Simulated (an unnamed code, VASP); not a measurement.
# Cross-check of SnSeS between VASP and the unnamed code, part 3 of 3

Aim: how closely do two programs agree when they are given the same cell, functional and k mesh? The cell is taken from a series of runs on this material, whose earlier steps may have relaxed, scaled, displaced or heated it; both programs get it as it stands.

VASP 6.6.1 and the unnamed code.

So far: Set-up; the unnamed code: zone-centre phonons, PBEsol, pair 1; VASP: zone-centre phonons, PBEsol, pair 1; Comparison.

## 5. VASP: zone-centre phonons, PBEsol, pair 2

Level of this step: PBEsol; plane waves and PAW (Sn_d, S, Se) (VASP).

Second derivatives magnify differences that forces hide, and they need a tight electronic threshold.

Input file INCAR:

```
SYSTEM = SnSeS
PREC = Accurate
ENCUT = 500
EDIFF = 1E-08
NELM = 120
ISMEAR = 0
SIGMA = 0.01
LREAL = .FALSE.
ALGO = Normal
GGA = PS
NBANDS = 19
LORBIT = 11
LWAVE = .FALSE.
LCHARG = .FALSE.
ISIF = 2
LDIPOL = .TRUE.
IDIPOL = 3
DIPOL = 0.5 0.5 0.332
LVHAR = .TRUE.
IBRION = 8
LASPH = .TRUE.
GGA_COMPAT = .FALSE.
EFERMI = MIDGAP
NELMDL = -8
KPAR = 2
```

Input file POSCAR:

```
SnSeS
1.0
    3.7990228612      0.0000000000      0.0000000000
   -1.8995114306      3.2255395170      0.0000000000
    0.0000000000      0.0000000000     30.0000000000
Sn S Se
1 1 1
Direct
    0.0002958502      0.0005917004      0.3339220694
    0.3335045629      0.6670091258      0.3819416217
    0.6661995869      0.3323991738      0.2808029757
```

Input file KPOINTS:

```
Automatic mesh
0
Gamma
9 9 1
0 0 0
```

PAW data sets: Sn_d, S and Se (PBE family, release 64).

Command:

```
> mpirun -np 2 vasp_std
```

Numbers of over 12 decimals in the logs are rounded to 6 here.

The log of the run:

```text
[banner, memory and clock lines left out]
running    2 mpi-ranks, on    1 nodes
[...]
[... a notice as in an earlier step ...]

 LDA part: xc-table for (Slater+PW92), standard interpolation
 POSCAR, INCAR and KPOINTS ok, starting setup
[...]
entering main loop
       N       E                     dE             d eps       ncg     rms          rms(c)
DAV:   1     0.178167481816E+03    0.17817E+03   -0.10364E+04  1150   0.995E+02
DAV:   2     0.887701517311E+01   -0.16929E+03   -0.16477E+03  1237   0.219E+02
DAV:   3    -0.132724179493E+02   -0.22149E+02   -0.22083E+02  1229   0.914E+01
DAV:   4    -0.139139075523E+02   -0.64149E+00   -0.64064E+00  1357   0.186E+01
[...]
DAV:  28    -0.135335301842E+02   -0.83908E-07    0.75766E-11  1079   0.970E-05    0.360E-05
DAV:  29    -0.135335302174E+02   -0.33252E-07    0.41000E-10   980   0.477E-05    0.268E-05
DAV:  30    -0.135335302267E+02   -0.92468E-08    0.51702E-10   959   0.405E-05
   1 F= -.13533530E+02 E0= -.13533530E+02  d E =0.000000E+00
[...]
RMM:  11    -0.784260741990E-01   -0.26278E-07   -0.30271E-08  2025   0.250E-05    0.478E-06
RMM:  12    -0.784260970339E-01   -0.22835E-07   -0.16832E-08  2031   0.155E-05    0.241E-06
RMM:  13    -0.784260886175E-01    0.84164E-08    0.23157E-08  1930   0.112E-05    0.131E-06
 first order change of Fermi-energy  -0.27796E+00
 force on displaced ion       3 direction 2 :  -0.000  -3.464  -0.144
 Linear response progress:
  Degree of freedom:   9/  9
       N       E                     dE             d eps       ncg     rms          rms(c)
RMM:   1    -0.131011225798E+00   -0.13101E+00   -0.17160E-02  2222   0.183E+00
RMM:   2    -0.109821242596E+00    0.21190E-01   -0.10485E-02  1932   0.543E-01    0.154E-01
RMM:   3    -0.108208906091E+00    0.16123E-02   -0.25006E-03  1720   0.214E-01    0.823E-02
RMM:   4    -0.108025960782E+00    0.18295E-03   -0.28466E-04  1846   0.917E-02    0.388E-02
[...]
RMM:  23    -0.108431848169E+00   -0.62740E-07    0.13016E-09  1818   0.430E-06    0.516E-07
RMM:  24    -0.108431863748E+00   -0.15579E-07   -0.72439E-10  1562   0.279E-06    0.159E-07
RMM:  25    -0.108431874533E+00   -0.10786E-07   -0.98528E-10  1464   0.255E-06    0.725E-08
 first order change of Fermi-energy  -0.16733E+01
 force on displaced ion       3 direction 3 :   0.000  -0.132 -10.685
 Linear response finished
```

OUTCAR, selected parts (step 5):

```text
  Total       -0.9578257     -0.2434537      0.0204995      0.0000000     -0.0006011      0.0000000
  in kB       -4.1744721     -1.0610390      0.0893424      0.0000000     -0.0026198      0.0000000
  external PRESSURE =      -1.7153896 kB  Pullay stress =       0.0000000 kB

 POSITION                                       TOTAL-FORCE (eV/Angst)
 -----------------------------------------------------------------------------------
     -0.00000      0.00191     10.01766         0.000000      0.001478      0.012530
      0.00000      2.15146     11.45825         0.000000     -0.000986      0.006719
      1.89951      1.07217      8.42409         0.000000     -0.000492     -0.019249
 -----------------------------------------------------------------------------------
    total drift:                               -0.000000      0.000242      0.000204

[... 2 further parts left out ...]
```

## 6. The unnamed code: zone-centre phonons, PBEsol, pair 2

The same cell, functional and mesh now go to the unnamed code, which takes its cutoff from its data sets.

The cell is taken from a series of runs on this material, whose earlier steps may have relaxed, scaled, displaced or heated it; both programs get it as it stands.

Input file input.yaml:

```yaml
crystal:
  lattice:
    - [3.7990228612, 0.0, 0.0]
    - [-1.8995114306, 3.225539517, 0.0]
    - [0.0, 0.0, 30.0]
  atoms:
    - { symbol: Sn, position: [0.0002958502, 0.0005917004, 0.3339220694] }
    - { symbol: S, position: [0.3335045629, 0.6670091258, 0.3819416217] }
    - { symbol: Se, position: [0.6661995869, 0.3323991738, 0.2808029757] }
  periodic: [true, true, false]
kpoints:
  mp_grid: { grid: [9, 9, 1] }
hamiltonian:
  xc: pbesol
  pseudopotentials: { kind: paw, paw: { folder: soft_1 }, xc_functional: pbe }
scf:
  occupations: { method: fixed }
output:
  eigenvalues: true
phonons:
  method: dfpt
```

Command:

```
> dft run input.yaml --threads 8 --pin off --max-ram 16384MiB --backend cpu --events-out ev --progress --plain --runs-dir out
```

The log of the run:

```text
zone centre: on kpoints.mp_grid the ground state, and the responses unless they are solved on pairs of k-points, stand on 25 of the mesh's 81 k-points, reduced under 2 symmetry operations, with k and −k counted as one. Each operation leaves every solved displacement unchanged or reverses it
[...]
Crystal: 3 atoms, lattice volume = 367.617 Å³
[...]
k-point 2: bands = [... 14 lower, -8.0686, -7.9772, -7.1422, -6.4628, -4.1518, -2.1591, -0.6940, -0.6450]
  k-point 24: bands = [... 14 lower, -9.5321, -8.4907, -7.5254, -6.7330, -3.9911, -1.1895, -0.4479, -0.0530]
[...]
ASR residual: 2.115e-4 → 0.000e0 eV/Å²; symmetrization residual: 1.464e-5 eV/Å²
  ASR residual per site (eV/Å²): 6.71e-5 2.11e-4 4.54e-5
  Γ frequencies (cm⁻¹): 0.00 0.00 0.00 131.42 133.73 178.81 188.70 217.69 318.44
[...]
[key lines of the parts left out:]
SCF converged after 12 iterations
Free energy (F): -12260.013213 eV
Fermi energy:    -6.228723 eV
```

Elapsed: 33 s, on 8 threads of Arm Neoverse V2, shared host; peak memory 1.4 GiB.

## 7. Side by side

What differs besides the data sets and the points named for the pairs above, as far as they apply: the data sets hold 36 valence electrons in the unnamed code (on its PAW soft_1 files) and 26 in VASP. Total energies have different zeros and are not compared.

The two programs side by side:

```tsv
quantity	unnamed code	VASP	difference
frequency 1 of the sorted lists (cm⁻¹)	0.0	-46.4	+46.4
```

That frequency is where the two lists differ most. Here are all the zone-centre modes by rising frequency (cm⁻¹; imaginary ones negative). Three are rigid translations and should lie at zero:

```tsv
program	modes
unnamed code	0.0, 0.0, 0.0, 131.4, 133.7, 178.8, 188.7, 217.7, 318.4
VASP	-46.4, -0.3, -0.1, 131.8, 133.7, 177.6, 187.1, 213.7, 328.8
```

Not compared: the zone-centre modes one by one (VASP has an acoustic mode far from zero). Where the cell holds vacuum, a pressure given here is an average over it and none of the material.

## 8. Outcome

| Property | Result |
| --- | --- |
| difference in frequency 1 of the sorted lists (zone-centre phonons, PBEsol, pair 1) | 46 cm⁻¹ |
| difference in frequency 1 of the sorted lists (zone-centre phonons, PBEsol, pair 2) | 46 cm⁻¹ |

**Reading.** The difference in frequency 1 of the sorted lists is 46 cm⁻¹ (zone-centre phonons, PBEsol, pair 1). The data sets hold unlike numbers of valence electrons (36 in the unnamed code and 26 in VASP), so part of the differences may come from the potentials. What causes the difference of the zone-centre phonons, PBEsol, pair 1 pair stays open here. What causes the difference of the zone-centre phonons, PBEsol, pair 2 pair stays open here. VASP runs on this material, other cells and data sets included, that failed, so that no pair exists: zone-centre phonons, PBEsol (timeout). Such differences can come from data sets, numerical settings and the points named under the comparisons, not from the functional's error against experiment.

## A fault in the set-up: the dipole correction in a response run

Step 3, named below, is in an earlier part.

The input of VASP's phonon run in step 5 combines linear response (IBRION = 8) with the dipole correction (LDIPOL). VASP doesn't warn of that, but in this version the combination can spoil the modes that move atoms along the normal. The modes show it: a free slab can be moved in any direction at no cost, so three of them must be zero, yet only two lie within 10 cm⁻¹ of zero.

The rerun leaves the dipole correction out. Changes to INCAR:

```diff
-LDIPOL = .TRUE.
-IDIPOL = 3
-DIPOL = 0.5 0.5 0.332
-LVHAR = .TRUE.
```

VASP rounds the bands to 24 for these ranks. Before and after:

| run | LDIPOL |
| --- | --- |
| first run | on |
| rerun | off |
| finite displacements | on |

The modes in cm⁻¹, with imaginary ones negative and each column sorted, so that a row need not be the same vibration throughout:

| no. | first run | rerun | finite displacements | unnamed code, unchanged |
| --- | --- | --- | --- | --- |
| 1 | -46.4 | -0.4 | -0.1 | 0.0 |
| 2 | -0.3 | -0.1 | -0.1 | 0.0 |
| 3 | -0.1 | 0.0 | -0.1 | 0.0 |
| 4 | 131.8 | 131.8 | 131.7 | 131.4 |
| 5 | 133.7 | 133.7 | 133.9 | 133.7 |
| 6 | 177.6 | 177.6 | 177.5 | 178.8 |
| 7 | 187.1 | 187.1 | 187.3 | 188.7 |
| 8 | 213.7 | 218.2 | 218.2 | 217.7 |
| 9 | 328.8 | 319.1 | 319.5 | 318.4 |

Finite displacements (IBRION = 6) are an independent check, and do work with the dipole correction. Row by row, the rerun and that check differ by at most 0.4 cm⁻¹. The first run was on 2 MPI ranks of AMD EPYC 7571, shared host. The new runs used another build of VASP 6.6.1, on 16 MPI ranks of AMD EPYC (Zen 3) in a virtual machine, shared host.

Other runs of this study shared this setting, and were rerun too (modes are numbered from the lowest):

| run | quantity | first | rerun |
| --- | --- | --- | --- |
| PBEsol phonon run, first cell vector 3.762 Å (step 3) | mode 1 (cm⁻¹) | -46.3 | -0.4 |
|  | mode 9 (cm⁻¹) | 328.7 | 319.0 |

Row by row, the first run and the rerun differ most at no. 1 (-46.4 against -0.4 cm⁻¹) and no. 9 (328.8 against 319.1 cm⁻¹). Row by row, the rerun and the unnamed code differ by at most 1.7 cm⁻¹. The new values replace the first ones. The other numbers above are still those of the first settings.

[Lines on the potential files, build, host, timing and source positions are cut from VASP's logs without a mark.]

[Logs are printed without paths, hosts, clocks, repeated set-up lines and the standing remarks that a program may print on its own settings, such as how far it seeks lower states.]

[Hosts, paths, dates, database ids (printed as entryN), source tags and the programs' standing remarks are cut or masked in the printed files.]

[VASP runs that did not converge can be left out without a line of their own.]
